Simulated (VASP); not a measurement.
**Nd: relaxation of cell and atoms with PBEsol**

Nd:

```
CELL_PARAMETERS angstrom
3.66000 0.00000 0.00000
-1.83000 3.16965 0.00000
0.00000 0.00000 5.90724
ATOMIC_POSITIONS crystal
Nd 0.00000 0.00000 0.00000
Nd 0.33333 0.66667 0.50000
```

```
Program                : VASP 6.6.1
Task                   : relaxation of cell and atoms
Functional             : PBEsol
Potentials or basis    : VASP PAW PBE potentials, release 64 (Nd)
Cutoff                 : 600 eV
k mesh                 : 17 × 17 × 9
Occupations            : methfessel-paxton, width 0.1 eV
Spin                   : no spin polarisation
Dipole correction      : no
Further INCAR settings : ALGO = Normal; EDIFF = 1e-07; IBRION = 2; EDIFFG = -0.005; NSW = 60; ISIF = 3
```

* Relaxed volume: 19.09 Å³/atom
* Relaxed cell: a = 2.721 Å, b = 2.721 Å, c = 5.955 Å, α = 90.00°, β = 90.00°, γ = 120.00°
* Space group after relaxing (to 0.1 Å): P6_3/mmc (No. 194)
* Energy gained by relaxing: 818.8 meV/atom
* Ionic steps: 27
* Pressure after relaxing: 0.0 GPa
* Band gap on the k mesh: zero (bands 14 and 15 overlap by 0.33 eV)

The path:
```
step  energy change (eV)  largest force (eV/Å)  pressure (GPa)  volume (Å³)
   1              0.0000                0.0000           -8.98        68.53
   2             -0.9305                0.0000           -7.59        51.20
   3             -1.3110                0.0000           -2.55        40.82
   4             -1.3222                0.0000            2.72        37.12
   5             -1.3320                0.0000           -0.06        38.75
   6             -1.4590                0.0000            0.84        37.44
   7             -1.5419                0.0000            9.57        34.79
   8             -1.5454                0.0000            5.19        35.60
   9             -1.5507                0.0000            7.13        35.19
  10             -1.6165                0.0000            4.16        36.48
  11             -1.6292                0.0000            2.92        37.18
  12             -1.6156                0.0000            1.51        38.57
  13             -1.6314                0.0000            2.42        37.56
  14             -1.6372                0.0000           -0.16        38.21
  15             -1.6375                0.0000            0.17        38.10
  16             -1.6375                0.0000            0.02        38.11
  17             -1.6375                0.0000            0.09        38.12
  18             -1.6376                0.0000            0.27        38.14
  19             -1.6376                0.0000            0.10        38.15
  20             -1.6376                0.0000            0.19        38.16
  21             -1.6376                0.0000           -0.03        38.16
  22             -1.6376                0.0000            0.10        38.16
  23             -1.6376                0.0000            0.13        38.16
  24             -1.6376                0.0000            0.18        38.16
  25             -1.6376                0.0000            0.16        38.16
  26             -1.6376                0.0000            0.15        38.17
  27             -1.6376                0.0000            0.01        38.18
```

Final structure:
```cif
data_structure
_symmetry_space_group_name_H-M 'P 1'
_symmetry_Int_Tables_number 1
_cell_length_a 2.7211
_cell_length_b 2.7211
_cell_length_c 5.9546
_cell_angle_alpha 90.000
_cell_angle_beta 90.000
_cell_angle_gamma 120.000
_cell_volume 38.18
loop_
_atom_site_label
_atom_site_type_symbol
_atom_site_fract_x
_atom_site_fract_y
_atom_site_fract_z
_atom_site_occupancy
Nd1 Nd 0.00000 0.00000 0.00000 1
Nd2 Nd 0.33333 0.66667 0.50000 1
```

Levels at points of the mesh, in eV from the Fermi level:
```tsv
k point	band 11	band 12	band 13	band 14	band 15	band 16	band 17	band 18
(0.00, 0.00, 0.00)	-1.05	-0.28	-0.08	0.03	0.20	0.20	0.29	0.29
```

It took 85 min on 1 thread of Intel(R) Xeon(R) 6975P-C (Granite Rapids) (shared host), peak memory 0.45 GiB.

Caveat: the electronic state changed during the relaxation; the volume moved by over 15 % at a fixed basis, so the end points are rough; the PAW data sets were made with another functional, which shifts forces and pressure a little; spin-orbit coupling is left out, which moves the levels of the heavy elements; semilocal functionals describe open f shells poorly, which spoils levels, moments and volumes. Spin polarisation is off, so any magnetic state and its effect on volume and gap are missing.

Refining the calculation:

There is a warning in the output of the VASP run above:

```
Your highest band is occupied at some k-points! Unless you are
performing a calculation for an insulator or semiconductor, without
unoccupied bands, you have included TOO FEW BANDS!! Please increase
the parameter NBANDS in file INCAR to ensure that the highest band
is unoccupied at all k-points. It is always recommended to include
a few unoccupied bands to accelerate the convergence of
molecular-dynamics runs (even for insulators or semiconductors),
since the presence of unoccupied bands improves wavefunction
prediction and helps to suppress 'band-crossings'.
```

With 18 bands the highest one wasn't always empty. A run without an empty band can't tell whether further states should be occupied, and if they should, its results are off.

The run was repeated with this line in the INCAR, all else as before:

```
NBANDS = 26
```

The warning no longer appears.

|  | first run | second run |
| --- | --- | --- |
| relaxed volume per atom (Å³) | 19.09 | 19.11 |
| relaxed length of the first cell vector (Å) | 2.721 | 2.721 |
| relaxed length of the third cell vector (Å) | 5.955 | 5.960 |

Here the values hardly move, which could only be known by checking.

Both runs used VASP 6.6.1, the later one in a build with local bug fixes. The second took 48 min on one core of an Intel Xeon 6975P-C, on a shared host.

The calculation was launched with:

```sh
cat potpaw_PBE.64/Nd/POTCAR > POTCAR
mpirun -np 1 vasp_std > vasp.out
```
